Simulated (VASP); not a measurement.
# Ir (P6_3/mmc) in VASP: a series of runs, part 2 of 2

VASP 6.6.1.

## 4. Relaxation of cell and atoms, BLYP

This run uses another cell than the first one, of 14.15 Å³/atom, 0.890 times its volume.

INCAR

```
AGGAC = 1.0 ; AGGAX = 1.0
ALDAC = 0.0 ; ALDAX = 1.0
ALGO = Normal ; EDIFF = 1E-6
EDIFFG = -0.01 ; ENCUT = 600
GGA = B5 ; IBRION = 2
ISIF = 3 ; ISMEAR = -1
LASPH = T ; LCHARG = F
LREAL = F ; LWAVE = F
NELM = 60 ; NSW = 80
PREC = Accurate ; SIGMA = 0.1
```

KPOINTS

```
k-points
0
Gamma
  13 13 4
```

POSCAR

```
Ir
1.0
    2.7148619862      0.0000000000      0.0000000000
   -1.3574309931      2.3511394478      0.0000000000
    0.0000000000      0.0000000000      8.8667392469
Ir
4
Direct
    0.0000000000      0.0000000000      0.0000000000
    0.0000000000      0.0000000000      0.5000000000
    0.3333333333      0.6666666667      0.2500000000
    0.6666666667      0.3333333333      0.7500000000
```

Potentials or basis: VASP PAW PBE potentials, release 64 (Ir).

Started as:

```sh
cat potpaw_PBE.64/Ir/POTCAR > POTCAR
mpirun -np 1 vasp_std > vasp.out
```

OUTCAR:

```text
EDIFF = 1E-6
   EDIFFG = -0.01
   ENCUT = 600
   GGA = B5
   IBRION = 2
   ISIF = 3
   ISMEAR = -1
   LASPH = T
   LREAL = F
   NELM = 60
   NSW = 80
   PREC = Accurate

 ion  position               nearest neighbor table
   1  0.000  0.000  0.000-   3 2.71   4 2.71   3 2.71   4 2.71   4 2.71   3 2.71
   2  0.000  0.000  0.500-   3 2.71   4 2.71   3 2.71   4 2.71   4 2.71   3 2.71
   3  0.333  0.667  0.250-   1 2.71   2 2.71   1 2.71   2 2.71   1 2.71   2 2.71
   4  0.667  0.333  0.750-   1 2.71   2 2.71   1 2.71   2 2.71   1 2.71   2 2.71

  LATTYP: Found a hexagonal cell.
 ALAT       =     2.7148619862
 C/A-ratio  =     3.2660000000

  Lattice vectors:

 A1 = (   2.7148619862,   0.0000000000,   0.0000000000)
 A2 = (  -1.3574309931,   2.3511394478,   0.0000000000)
 A3 = (   0.0000000000,   0.0000000000,   8.8667392469)

Analysis of symmetry for initial positions (statically):
=====================================================================
 Subroutine PRICEL returns:
 Original cell was already a primitive cell.

 Routine SETGRP: Setting up the symmetry group for a
 hexagonal supercell.

 Subroutine GETGRP returns: Found 24 space group operations
 (whereof 12 operations were pure point group operations)
 out of a pool of 24 trial point group operations.

[... 150 lines left out ...]
   LRPA    =     F    only Hartree local field effects (RPA)
 conjugate gradient relaxation of ions
 non-spin polarized calculation
  energy-cutoff  :      600.00
  volume of cell :       56.60
 maximum number of plane-waves:      1932
 NGX is ok and might be reduce to    24
   NGX = 11   NGY = 11   NGZ = 35

--------------------------------------- Ionic step        1  -------------------------------------------

 number of electron      36.0000001 magnetization

 Free energy of the ion-electron system (eV)
  ---------------------------------------------------
  ext. energy  EPLUGINS =         0.00000000
  ---------------------------------------------------
  free energy    TOTEN  =       -29.28420866 eV

  energy without entropy =      -29.14789420  energy(sigma->0) =      -29.21605143

 E-fermi :  11.0391     XC(G=0): -13.2732

 val. band max:       11.0286486668   @ k =   0.3846   0.1538   0.0000
 cond. band min:      11.0494445332   @ k =   0.3846   0.2308   0.2500
 fundamental gap:      0.0207958664
 Fermi energy:        11.0391089832

 k-point     1 :       0.0000    0.0000    0.0000
  band No.  band energies     occupation
      1       0.0845      2.00000
      2       2.2565      2.00000
      3       2.2851      2.00000
      4       2.9734      2.00000
      5       6.6747      2.00000
      6       6.7158      2.00000
[... 742 lines left out ...]
--------------------------------------- Ionic step        5  -------------------------------------------

 number of electron      36.0000004 magnetization

 Free energy of the ion-electron system (eV)
  ---------------------------------------------------
  ext. energy  EPLUGINS =         0.00000000
  ---------------------------------------------------
  free energy    TOTEN  =       -29.73084713 eV

  energy without entropy =      -29.57219158  energy(sigma->0) =      -29.65151935

 E-fermi :   9.5822     XC(G=0): -12.7785

 val. band max:        9.5758210940   @ k =   0.3846   0.1538   0.0000
 cond. band min:       9.5838289435   @ k =   0.4615  -0.0000   0.0000
 fundamental gap:      0.0080078495
 Fermi energy:         9.5822001003

 k-point     1 :       0.0000    0.0000    0.0000
  band No.  band energies     occupation
      1      -0.4758      2.00000
      2       1.5630      2.00000
      3       1.5883      2.00000
      4       2.3917      2.00000
      5       5.7503      2.00000
      6       5.7854      2.00000
[... 622 lines left out ...]
  FREE ENERGIE OF THE ION-ELECTRON SYSTEM (eV)
  ---------------------------------------------------
  free  energy   TOTEN  =       -29.7308471328 eV

  energy  without entropy=      -29.5721915754  energy(sigma->0) =      -29.65151935

 reached required accuracy - stopping structural energy minimisation
```

Wall time 3.6 min (1 thread of Intel Xeon 6975P-C (Granite Rapids), shared host); peak memory 0.24 GiB.

Results:

```yaml
Free_energy: -29.7308 eV
Relaxed_volume: 15.42 Å³/atom
Relaxed_cell: a = 2.793 Å, b = 2.793 Å, c = 9.126 Å, α = 90.00°, β = 90.00°, γ = 120.00°
Space_group_after_relaxing_to_0.05_Å: P6_3/mmc (No. 194)
Energy_gained_by_relaxing: 111.7 meV/atom
Ionic_steps: 5
Pressure_after_relaxing: 0.0 GPa
```

The path:
```
step  energy change (eV)  largest force (eV/Å)  pressure (GPa)  volume (Å³)
   1              0.0000                0.0000           30.90        56.60
   2              2.8346                0.0000          -37.81        82.02
   3             -0.4395                0.0000           -3.17        62.38
   4             -0.4465                0.0000           -0.47        61.78
   5             -0.4466                0.0000            0.01        61.67
```

Final structure:
```cif
data_structure
_symmetry_space_group_name_H-M 'P 1'
_symmetry_Int_Tables_number 1
_cell_length_a 2.7934
_cell_length_b 2.7934
_cell_length_c 9.1262
_cell_angle_alpha 90.000
_cell_angle_beta 90.000
_cell_angle_gamma 120.000
_cell_volume 61.67
loop_
_atom_site_label
_atom_site_type_symbol
_atom_site_fract_x
_atom_site_fract_y
_atom_site_fract_z
_atom_site_occupancy
Ir1 Ir 0.00000 0.00000 0.00000 1
Ir2 Ir 0.00000 0.00000 0.50000 1
Ir3 Ir 0.33333 0.66667 0.25000 1
Ir4 Ir 0.66667 0.33333 0.75000 1
```

Levels at points of the mesh, in eV from the Fermi level:
| k point | band 14 | band 15 | band 16 | band 17 | band 18 | band 19 | band 20 | band 21 | band 22 |
| --- | --- | --- | --- | --- | --- | --- | --- | --- | --- |
| (0.00, 0.00, 0.00) | -2.94 | -2.94 | -1.60 | -1.60 | -0.93 | -0.93 | -0.35 | -0.35 | 0.57 |
| (0.00, 0.00, 0.50) | -3.18 | -2.19 | -2.19 | -1.26 | -1.26 | -1.26 | -1.26 | 0.15 | 0.15 |

Caveat: the bands computed are all filled at some k points, so no gap is given; the PAW data sets were made with another functional, which shifts forces and pressure a little; spin-orbit coupling is left out, which moves the levels of the heavy elements.

## 5. The runs side by side

```tsv
task	cell	k mesh	cutoff (eV)	gap on the mesh (eV)	pressure (GPa)
single point	a = 2.822, b = 2.822, c = 9.222 Å, angles 90.0, 90.0, 120.0°, 4 atoms	15 × 15 × 4	520	none	-8.4
single point	a = 2.893, b = 2.893, c = 9.453 Å, angles 90.0, 90.0, 120.0°, 4 atoms	15 × 15 × 4	520	none	-22.9
relaxation of cell and atoms	relaxed from a = 2.715, b = 2.715, c = 8.867 Å, angles 90.0, 90.0, 120.0°, 4 atoms	13 × 13 × 4	600	-	0.0
```

Alike in all rows: level BLYP; potentials or basis VASP PAW PBE potentials, release 64 (Ir); no spin polarisation; smearing fermi-dirac 0.1 eV.

Caveats: the PAW data sets were made with another functional, which shifts forces and pressure a little; spin-orbit coupling is left out, which moves the levels of the heavy elements; the bands computed are all filled at some k points, so no gap is given (some runs).

Absolute energies hang on the potentials; compare differences alone.

Checking the settings:

The output of one of the VASP runs behind these results (Ir, BLYP, 13×13×4 mesh) holds a warning:

```
Your highest band is occupied at some k-points! Unless you are
performing a calculation for an insulator or semiconductor, without
unoccupied bands, you have included TOO FEW BANDS!! Please increase
the parameter NBANDS in file INCAR to ensure that the highest band
is unoccupied at all k-points. It is always recommended to include
a few unoccupied bands to accelerate the convergence of
molecular-dynamics runs (even for insulators or semiconductors),
since the presence of unoccupied bands improves wavefunction
prediction and helps to suppress 'band-crossings'.
```

With 22 bands the highest one wasn't always empty. A run without an empty band can't tell whether further states should be occupied, and if they should, its results are off.

The run was repeated with this line in the INCAR, and nothing else changed:

```
NBANDS = 31
```

The warning no longer appears.

|  | first run | second run |
| --- | --- | --- |
| energy per atom, σ → 0 (eV) | -7.4129 | -7.4130 |
| relaxed volume per atom (Å³) | 15.42 | 15.42 |
| relaxed length of the first cell vector (Å) | 2.793 | 2.793 |
| relaxed length of the third cell vector (Å) | 9.126 | 9.126 |

Here the values hardly move, which could only be known by checking.

Both runs used VASP 6.6.1, the later one in a build with local bug fixes. The second took 5.4 min on one core of an Intel Xeon 6975P-C, on a shared host.
